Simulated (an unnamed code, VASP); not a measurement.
# PbS (Galena) in two plane-wave programs, part 2 of 2

Wanted: the spread between two codes on one cell, functional and k mesh.

VASP 6.6.1 and the unnamed code.

So far: Starting point; the unnamed code: G0W0 gap, PBE.

The database entry behind the starting cell differs from later determinations by our own check (about 0.1 % short), so it need not match the best structure at ambient conditions.

### Step 3. VASP: G0W0 gap, PBE

Level of this step: G0W0 on PBE; plane waves and PAW (Pb_d_GW, S_GW) (VASP).

The same cell, functional and mesh now go to VASP, with its own data sets and cutoff.

Lines of VASP's logs that name or quote its potential files are left out.

The run reads the wave functions of an earlier VASP run, which isn't shown here.

INCAR

```
SYSTEM = PbS
PREC = Accurate
ENCUT = 300
ISMEAR = 0
SIGMA = 0.01
LREAL = .FALSE.
GGA = PE
NBANDS = 336
ALGO = EVGW0
NELMGW = 1
ENCUTGW = 200
NOMEGA = 48
PRECFOCK = Fast
NBANDSGW = 24
LWAVE = .FALSE.
LCHARG = .FALSE.
```

POSCAR

```
PbS
1.0
    0.0000000000      2.9657500000      2.9657500000
    2.9657500000      0.0000000000      2.9657500000
    2.9657500000      2.9657500000      0.0000000000
Pb S
1 1
Direct
    0.0000000000      0.0000000000      0.0000000000
    0.5000000000      0.5000000000      0.5000000000
```

KPOINTS

```
Automatic mesh
0
Gamma
6 6 6
0 0 0
```

Potentials, in the order of the species: Pb_d_GW and S_GW (PBE family, release 64).

Command:

```sh
$ mpirun -np 8 vasp_std
```

Numbers of over 12 decimals in the logs are rounded to 6 here.

Output:

```text
[banner, memory and clock lines left out]
running    8 mpi-ranks, on    1 nodes
 distrk:  each k-point on    8 cores,    1 groups
 distr:  one band on    1 cores,    8 groups

 POSCAR found type information on POSCAR PbS
 POSCAR found :  2 types and       2 ions
|                                                                             |
|           W    W    AA    RRRRR   N    N  II  N    N   GGGG   !!!           |
|           W    W   A  A   R    R  NN   N  II  NN   N  G    G  !!!           |
|           W    W  A    A  R    R  N N  N  II  N N  N  G       !!!           |
|           W WW W  AAAAAA  RRRRR   N  N N  II  N  N N  G  GGG   !            |
|           WW  WW  A    A  R   R   N   NN  II  N   NN  G    G                |
|           W    W  A    A  R    R  N    N  II  N    N   GGGG   !!!           |
|                                                                             |
|     For optimal performance we recommend to set                             |
|       NCORE = 2 up to number-of-cores-per-socket                            |
|     NCORE specifies how many cores store one orbital (NPAR=cpu/NCORE).      |
|     This setting can greatly improve the performance of VASP for DFT.       |
|     The default, NCORE=1 might be grossly inefficient on modern             |
|     multi-core architectures or massively parallel machines. Do your [...]  |
|     Unfortunately you need to use the default for GW and RPA                |
|     calculations (for HF NCORE is supported but not extensively tested      |
|     yet).                                                                   |
|                                                                             |

|                                                                             |
|           W    W    AA    RRRRR   N    N  II  N    N   GGGG   !!!           |
|           W    W   A  A   R    R  NN   N  II  NN   N  G    G  !!!           |
|           W    W  A    A  R    R  N N  N  II  N N  N  G       !!!           |
|           W WW W  AAAAAA  RRRRR   N  N N  II  N  N N  G  GGG   !            |
|           WW  WW  A    A  R   R   N   NN  II  N   NN  G    G                |
|           W    W  A    A  R    R  N    N  II  N    N   GGGG   !!!           |
|                                                                             |
|     The default for ENCUTGWSOFT is different in this version of VASP.       |
|     please manually set ENCUTGWSOFT =200 in the INCAR file.                 |
|                                                                             |

 LDA part: xc-table for (Slater+PW92), standard interpolation
 found WAVECAR, reading the header
 POSCAR, INCAR and KPOINTS ok, starting setup
 FFT: planning ... GRIDC
 FFT: planning ... GRID_SOFT
 FFT: planning ... GRID
 reading WAVECAR
 the WAVECAR file was read successfully
 initial charge from wavefunction

 The Fermi energy was updated, please check that it is located mid-gap
 values below the HOMO (VB) or above the LUMO (CB) will cause erroneous energies
 E-fermi :   3.9609

 calculate exact exchange contribution
 the WAVEDER file was read successfully
|                                                                             |
|           W    W    AA    RRRRR   N    N  II  N    N   GGGG   !!!           |
|           W    W   A  A   R    R  NN   N  II  NN   N  G    G  !!!           |
|           W    W  A    A  R    R  N N  N  II  N N  N  G       !!!           |
|           W WW W  AAAAAA  RRRRR   N  N N  II  N  N N  G  GGG   !            |
|           WW  WW  A    A  R   R   N   NN  II  N   NN  G    G                |
|           W    W  A    A  R    R  N    N  II  N    N   GGGG   !!!           |
|                                                                             |
|     Automatic setting of frequency mesh for GW failed. Frequency mesh       |
|     properly not suitable for determining QP energies. Consider             |
|     increasing number of kpoints.                                           |
|                                                                             |

energies w=
    0.000    0.000    2.025    0.000    4.043    0.000    6.045    0.000
    8.025    0.000    9.978    0.000   11.900    0.000   13.789    0.000
   15.644    0.000   17.465    0.000   19.254    0.000   21.014    0.000
   22.748    0.000   24.460    0.000   26.157    0.000   27.842    0.000
   29.521    0.000   31.202    0.000   32.891    0.000   34.594    0.000
   36.321    0.000   38.079    0.000   39.879    0.000   41.730    0.000
   43.644    0.000   45.635    0.000   47.717    0.000   49.909    0.000
   52.232    0.000   54.708    0.000   57.369    0.000   60.248    0.000
   63.389    0.000   66.845    0.000   70.684    0.000   74.991    0.000
   79.876    0.000   85.484    0.000   92.011    0.000   99.722    0.000
  108.996    0.000  120.379    0.000  134.701    0.000  153.273    0.000
  178.309    0.000  213.849    0.000  268.139    0.000  361.030    0.000
 responsefunction array rank=     352
 LDA part: xc-table for (Slater+PW92), standard interpolation

 allocating   6 responsefunctions rank=   352
 shmem allocating  48 responsefunctions rank=   352
 response function shared by NCSHMEM nodes    1
 Doing            6  frequencies on each core in blocks of           48
NQ=   1    0.0000    0.0000    0.0000,
|.........|.........|.........|.........|.........|.........|.........|.........
 performed       1802000 updates of chi_q(r,r)
[... 5 lines left out ...]
NQ=   3    0.3333    0.0000    0.0000,
|.........|.........|.........|.........|.........|.........|.........|.........
 performed       8374000 updates of chi_q(r,r)
 total number of BLAS operations       7588.62 Gflops
NQ=   4    0.5000    0.0000    0.0000,
|.........|.........|.........|.........|.........|.........|.........|.........
 performed      10853000 updates of chi_q(r,r)
 total number of BLAS operations       9936.24 Gflops
NQ=   5    0.1667    0.1667    0.0000,
|.........|.........|.........|.........|.........|.........|.........|.........
 performed      13768000 updates of chi_q(r,r)
 total number of BLAS operations      12553.58 Gflops
NQ=   6    0.3333    0.1667    0.0000,
|.........|.........|.........|.........|.........|.........|.........|.........
 performed      18408000 updates of chi_q(r,r)
 total number of BLAS operations      16572.33 Gflops
NQ=   7    0.5000    0.1667    0.0000,
|.........|.........|.........|.........|.........|.........|.........|.........
 performed      23048000 updates of chi_q(r,r)
 total number of BLAS operations      20739.00 Gflops
NQ=   8   -0.3333    0.1667    0.0000,
|.........|.........|.........|.........|.........|.........|.........|.........
 performed      27688000 updates of chi_q(r,r)
 total number of BLAS operations      24930.58 Gflops
NQ=   9   -0.1667    0.1667    0.0000,
|.........|.........|.........|.........|.........|.........|.........|.........
 performed      31490000 updates of chi_q(r,r)
 total number of BLAS operations      28143.54 Gflops
NQ=  10    0.3333    0.3333    0.0000,
|.........|.........|.........|.........|.........|.........|.........|.........
 performed      34405000 updates of chi_q(r,r)
 total number of BLAS operations      30576.72 Gflops
NQ=  11    0.5000    0.3333    0.0000,
|.........|.........|.........|.........|.........|.........|.........|.........
 performed      39045000 updates of chi_q(r,r)
 total number of BLAS operations      34818.35 Gflops
NQ=  12   -0.3333    0.3333    0.0000,
|.........|.........|.........|.........|.........|.........|.........|.........
 performed      42847000 updates of chi_q(r,r)
 total number of BLAS operations      38481.02 Gflops
NQ=  13    0.5000    0.5000    0.0000,
|.........|.........|.........|.........|.........|.........|.........|.........
 performed      45133000 updates of chi_q(r,r)
 total number of BLAS operations      40620.33 Gflops
NQ=  14    0.5000    0.3333    0.1667,
|.........|.........|.........|.........|.........|.........|.........|.........
 performed      49806000 updates of chi_q(r,r)
 total number of BLAS operations      44741.15 Gflops
NQ=  15   -0.3333    0.3333    0.1667,
|.........|.........|.........|.........|.........|.........|.........|.........
 performed      54059000 updates of chi_q(r,r)
 total number of BLAS operations      48537.54 Gflops
NQ=  16   -0.3333    0.5000    0.1667,
|.........|.........|.........|.........|.........|.........|.........|.........
 performed      57861000 updates of chi_q(r,r)
 total number of BLAS operations      52137.15 Gflops
 resolving degeneracies of screened two electron integrals

 calculate QP shifts <psi_nk| G(iteration)W_0 |psi_nk>: iteration 1
 entering main loop
```

Hardware: 8 MPI ranks of Intel Xeon Platinum 8259CL at 2.50GHz (Skylake/Cascade Lake), shared host.

Parts of OUTCAR (step 3):

```text
ion  position               nearest neighbor table
   1  0.000  0.000  0.000-
   2  0.500  0.500  0.500-

  LATTYP: Found a face centered cubic cell.
 ALAT       =     5.9315000000

 Subroutine GETGRP returns: Found 48 space group operations
 (whereof 48 operations were pure point group operations)

The static configuration has the point symmetry O_h .

 Found     16 irreducible k-points:

   k-points           NKPTS =     16   k-points in BZ     NKDIM =    216   number of bands    NBANDS=    336

   dimension x,y,z NGX =    24 NGY =   24 NGZ =   24
   dimension x,y,z NGXF=    48 NGYF=   48 NGZF=   48

   ENCUT  =  300.0 eV  22.05 Ry    4.70 a.u.   5.92  5.92  5.92*2*pi/ulx,y,z

   NELECT =      22.0000    total number of electrons

  energy-cutoff  :      300.00
  volume of cell :       52.17
      direct lattice vectors                 reciprocal lattice vectors
     0.000000000  2.965750000  2.965750000    -0.168591419  0.168591419  0.168591419
     2.965750000  0.000000000  2.965750000     0.168591419 -0.168591419  0.168591419
     2.965750000  2.965750000  0.000000000     0.168591419  0.168591419 -0.168591419

 k-points in reciprocal lattice and weights: Automatic mesh
   0.00000000  0.00000000  0.00000000       0.005
   0.16666667  0.00000000  0.00000000       0.037
   0.33333333  0.00000000  0.00000000       0.037
   0.50000000  0.00000000  0.00000000       0.019
   0.16666667  0.16666667  0.00000000       0.028
   0.33333333  0.16666667  0.00000000       0.111
   0.50000000  0.16666667  0.00000000       0.111
  -0.33333333  0.16666667  0.00000000       0.111
  -0.16666667  0.16666667  0.00000000       0.056
[...]
-0.33333333  0.33333333  0.16666667       0.111
  -0.33333333  0.50000000  0.16666667       0.056

 E-fermi :   3.9609

 QP shifts <psi_nk| G(iteration)W_0 |psi_nk>: iteration 1
 for sc-GW calculations column KS-energies equals QP-energies in previous step
 and V_xc(KS)=  KS-energies - (<T + V_ion + V_H > + <T+V_H+V_ion>^1  + <V_x>^1)
 k-point   1 :       0.0000    0.0000    0.0000
  band No.  KS-energies  QP-energies   sigma(KS)   V_xc(KS)     V^pw_x(r,r')   Z            occupation Imag(sigma)
    ...
      8      -2.2642      -4.0921     -14.9537     -12.7009     -16.4659       0.8114       2.0000       0.8299
      9       1.6045       0.5080     -13.8899     -12.5057     -15.5438       0.7922       2.0000       0.7116
     10       1.6045       0.5080     -13.8899     -12.5057     -15.5438       0.7922       2.0000       0.7116
     11       1.6045       0.5080     -13.8899     -12.5057     -15.5438       0.7922       2.0000       0.7116
     12       8.9897       9.0575     -10.2780     -10.3591      -6.0275       0.8367       0.0000      -0.8764
     13       8.9897       9.0575     -10.2780     -10.3591      -6.0275       0.8367       0.0000      -0.8764
     14       8.9897       9.0575     -10.2780     -10.3591      -6.0275       0.8367       0.0000      -0.8764
     15      10.5019      10.6772      -8.4909      -8.7005      -4.3391       0.8365       0.0000      -0.7639
    ...

 k-point   2 :       0.1667    0.0000    0.0000
  band No.  KS-energies  QP-energies   sigma(KS)   V_xc(KS)     V^pw_x(r,r')   Z            occupation Imag(sigma)
    ...
      8      -3.0129      -4.9052     -14.6828     -12.3477     -16.6678       0.8104       2.0000       0.9896
      9       1.6791       0.5700     -13.8988     -12.4986     -15.4987       0.7921       2.0000       0.6905
     10       1.6791       0.5700     -13.8988     -12.4986     -15.4987       0.7921       2.0000       0.6905
     11       2.1553       1.0565     -13.8904     -12.5115     -14.9886       0.7968       2.0000       0.5742
     12       7.1930       7.1907      -9.8770      -9.8742      -6.1136       0.8308       0.0000      -0.6584
     13       7.7948       7.7942     -10.0815     -10.0807      -6.2518       0.8334       0.0000      -0.7033
     14       7.7948       7.7942     -10.0815     -10.0807      -6.2518       0.8334       0.0000      -0.7033
     15      10.4576      10.5722      -8.0194      -8.1555      -3.8065       0.8419       0.0000      -0.8016
    ...

 k-point   3 :       0.3333    0.0000    0.0000
  band No.  KS-energies  QP-energies   sigma(KS)   V_xc(KS)     V^pw_x(r,r')   Z            occupation Imag(sigma)
    ...
      8      -4.3552      -6.4773     -14.2218     -11.6325     -16.7201       0.8196       2.0000       1.2101
      9       1.8712       0.7355     -13.9774     -12.5430     -15.4747       0.7918       2.0000       0.6482
     10       1.8712       0.7355     -13.9774     -12.5430     -15.4747       0.7918       2.0000       0.6482
     11       3.0449       2.0032     -13.4769     -12.1853     -13.7250       0.8065       2.0000       0.3667
     12       5.2509       5.0939     -10.2206     -10.0310      -7.1421       0.8282       0.0000      -0.4516
     13       6.3360       6.2502      -9.9280      -9.8249      -6.5579       0.8330       0.0000      -0.5528
     14       6.3360       6.2502      -9.9280      -9.8249      -6.5579       0.8330       0.0000      -0.5528
     15      11.1507      11.3238      -8.0133      -8.2194      -3.6378       0.8397       0.0000      -0.8733
    ...

 k-point   4 :       0.5000    0.0000    0.0000
  band No.  KS-energies  QP-energies   sigma(KS)   V_xc(KS)     V^pw_x(r,r')   Z            occupation Imag(sigma)
    ...
      8      -5.0747      -7.3959     -13.8798     -11.0750     -16.4804       0.8276       2.0000       1.2975
      9       1.9996       0.8465     -14.0795     -12.6208     -15.5444       0.7905       2.0000       0.6314
     10       1.9996       0.8465     -14.0795     -12.6208     -15.5444       0.7905       2.0000       0.6314
     11       3.7785       2.6589     -14.3171     -12.9229     -14.4595       0.8030       2.0000       0.3574
     12       4.1433       4.0333      -9.3115      -9.1791      -6.3023       0.8308       0.0000      -0.4427
     13       5.7408       5.6286      -9.8037      -9.6692      -6.5927       0.8341       0.0000      -0.5042
     14       5.7408       5.6286      -9.8037      -9.6692      -6.5927       0.8341       0.0000      -0.5042
     15      12.4492      12.6560      -8.0888      -8.3346      -3.4177       0.8414       0.0000      -1.0360
    ...

[... 4 further parts left out ...]
```

### Step 4. Comparison

Known differences besides the potentials themselves: the two programs' PAW sets differ in cores and partial waves; the data sets hold 20 valence electrons in the unnamed code (default PAW (the set named soft_2) files) and 22 in VASP; the cutoff is 420 eV in the unnamed code and 300 eV in VASP; VASP leaves aspherical gradient terms in its spheres out (LASPH is not set), the unnamed code keeps them; the unnamed code integrates over frequency by contour deformation, VASP on a grid of NOMEGA points. Total energies have different zeros and are not compared.

Both answers:

| quantity | unnamed code | VASP | difference |
| --- | --- | --- | --- |
| G0W0 gap on the mesh (eV) | 0.67 | 1.37 | -0.71 |
| PBE gap under it (eV) | 0.36 | 0.36 | -0.01 |

VASP's log warns that its frequency grid doesn't suit quasiparticle energies on this mesh.

### Step 5. What the set-up changes

Further runs change the set-up of one program: the unnamed code's method, potentials or start, or VASP's data sets, cutoff or form of LDA. The table gives the unnamed code less VASP for each quantity, since a change that brings one quantity closer may part another.

| run | G0W0 gap on the mesh (eV) | PBE gap under it (eV) |
| --- | --- | --- |
| as above | -0.71 | -0.0065 |
| unnamed code's larger PAW set (cutoff 700 eV) | -0.78 | -0.0023 |
| norm-conserving potentials (cutoff 850 eV) | -0.75 | 3.1e-4 |

Wall times of the further runs, in the table's order: the unnamed code 4.3 min and the unnamed code 3.6 min, on 4 threads of Arm Neoverse V1, shared host.

### Step 6. Outcome

| Item | Value |
| --- | --- |
| difference in G0W0 gap on the mesh (G0W0 gap, PBE) | -0.71 eV |

The difference in G0W0 gap on the mesh is -0.71 eV (G0W0 gap, PBE), beyond the 0.15 eV picked in this series as the mark of a large difference. G0W0 gap, PBE, the unnamed code's larger PAW set (cutoff 700 eV): the difference in PBE gap under it goes from -0.0065 to -0.0023 eV. G0W0 gap, PBE, norm-conserving potentials (cutoff 850 eV): the difference in PBE gap under it goes from -0.0065 to 3.1e-4 eV. Such differences can come from data sets, numerical settings and the points named under the comparisons, not from the functional's error against experiment.

### Correction: the frequency grid was too coarse

The log of VASP's run of step 3 holds a warning that should have been acted on:

```text
 -----------------------------------------------------------------------------
|                                                                             |
|           W    W    AA    RRRRR   N    N  II  N    N   GGGG   !!!           |
|           W    W   A  A   R    R  NN   N  II  NN   N  G    G  !!!           |
|           W    W  A    A  R    R  N N  N  II  N N  N  G       !!!           |
|           W WW W  AAAAAA  RRRRR   N  N N  II  N  N N  G  GGG   !            |
|           WW  WW  A    A  R   R   N   NN  II  N   NN  G    G                |
|           W    W  A    A  R    R  N    N  II  N    N   GGGG   !!!           |
|                                                                             |
|     Automatic setting of frequency mesh for GW failed. Frequency mesh       |
|     properly not suitable for determining QP energies. Consider             |
|     increasing number of kpoints.                                           |
|                                                                             |
 -----------------------------------------------------------------------------
```

NOMEGA = 48 has to cover frequencies up to 361 eV, and near 10 eV its points are 1.92 eV apart. Its first step, 2.02 eV, is too large beside a starting gap of 0.36 eV. The warning suggests more k points, but the grid itself can be refined on the same mesh. Unless CSHIFT is set, fewer frequencies also mean a wider broadening of the response, and a wide broadening shifts the quasiparticle levels.

The cure is more frequencies, with the end of the grid's dense part (OMEGAMAX) set by hand. CSHIFT is fixed as well, or the broadening would change with every grid. After a fresh ground state and empty bands, the GW step runs with these changes:

```diff
-NOMEGA = 48
+NOMEGA = 384
+MAXMEM = 1400
+OMEGAMAX = 30
+CSHIFT = 0.2
```

MAXMEM only caps each rank's memory. Started by `mpirun -np 16 vasp_std`, it gives these band edges in OUTCAR:

```text
 k-point   4 :       0.5000    0.0000    0.0000
  band No.  KS-energies  QP-energies   sigma(KS)   V_xc(KS)     V^pw_x(r,r')   Z            occupation Imag(sigma)
    ...
     11       3.7785       2.9509     -14.0397     -12.9228     -14.4594       0.7410       2.0000       0.0323
     12       4.1433       3.7069      -9.7409      -9.1791      -6.3023       0.7768       0.0000      -0.0467
```

The series that tests it:

| run | NOMEGA | OMEGAMAX (eV) | CSHIFT (eV) | spacing near 10 eV (eV) | grid warning | gap (eV) |
| --- | --- | --- | --- | --- | --- | --- |
| first run | 48 | default | default | 1.92 | yes | 1.374 |
| the same again | 48 | default | default | 1.92 | yes | 1.374 |
| test | 192 | 30 | 0.4 | 0.13 | no | 0.795 |
| test | 192 | 30 | 0.2 | 0.13 | no | 0.757 |
| rerun | 384 | 30 | 0.2 | 0.14 | no | 0.756 |
| test | 384 | 30 | 0.1 | 0.14 | no | 0.739 |

Doubling the grid from 192 to 384 points moves the gap by 1 meV, and the warning is gone. By the logs the larger grid is no finer near 10 eV, so it doesn't test the spacing there. Halving the broadening from 0.4 to 0.2 eV moves it by 38 meV, and halving it again by 18 meV. Apart from that spacing, the frequency integration is now good to about 0.04 eV. The first run was on 8 MPI ranks of Intel Xeon Platinum 8259CL at 2.50GHz (Skylake/Cascade Lake), shared host. The new runs used another build of VASP 6.6.1, on 16 MPI ranks of AMD EPYC (Zen 4) in a virtual machine, shared host.

The quasiparticle gap on this mesh is 0.76 eV, not 1.37 eV: the first grid put it 0.62 eV (82 %) too high. The GW correction to the starting gap is +0.39 eV in place of +1.01 eV. Anything else that rests on VASP's first quasiparticle levels still carries the first grid's error. The reruns keep the bands, response cutoff and k mesh of the first, so they say nothing about convergence in those.

Beside the unnamed code, whose run is unchanged:

| quantity (eV) | unnamed code | VASP, first | VASP, rerun | difference, first | difference, rerun |
| --- | --- | --- | --- | --- | --- |
| G0W0 gap | 0.67 | 1.37 | 0.76 | -0.71 | -0.09 |

The two programs' G0W0 gaps were 0.71 eV apart, and now are 0.09 eV apart. Most of the first difference came from VASP's frequency grid.

[Lines on the potential files, build, host, timing and source positions are cut from VASP's logs without a mark.]

[Logs are printed without paths, hosts, clocks, repeated set-up lines and the standing remarks that a program may print on its own settings, such as how far it seeks lower states.]

[Hosts, paths, dates, database ids (printed as entryN), source tags and the programs' standing remarks are cut or masked in the printed files.]
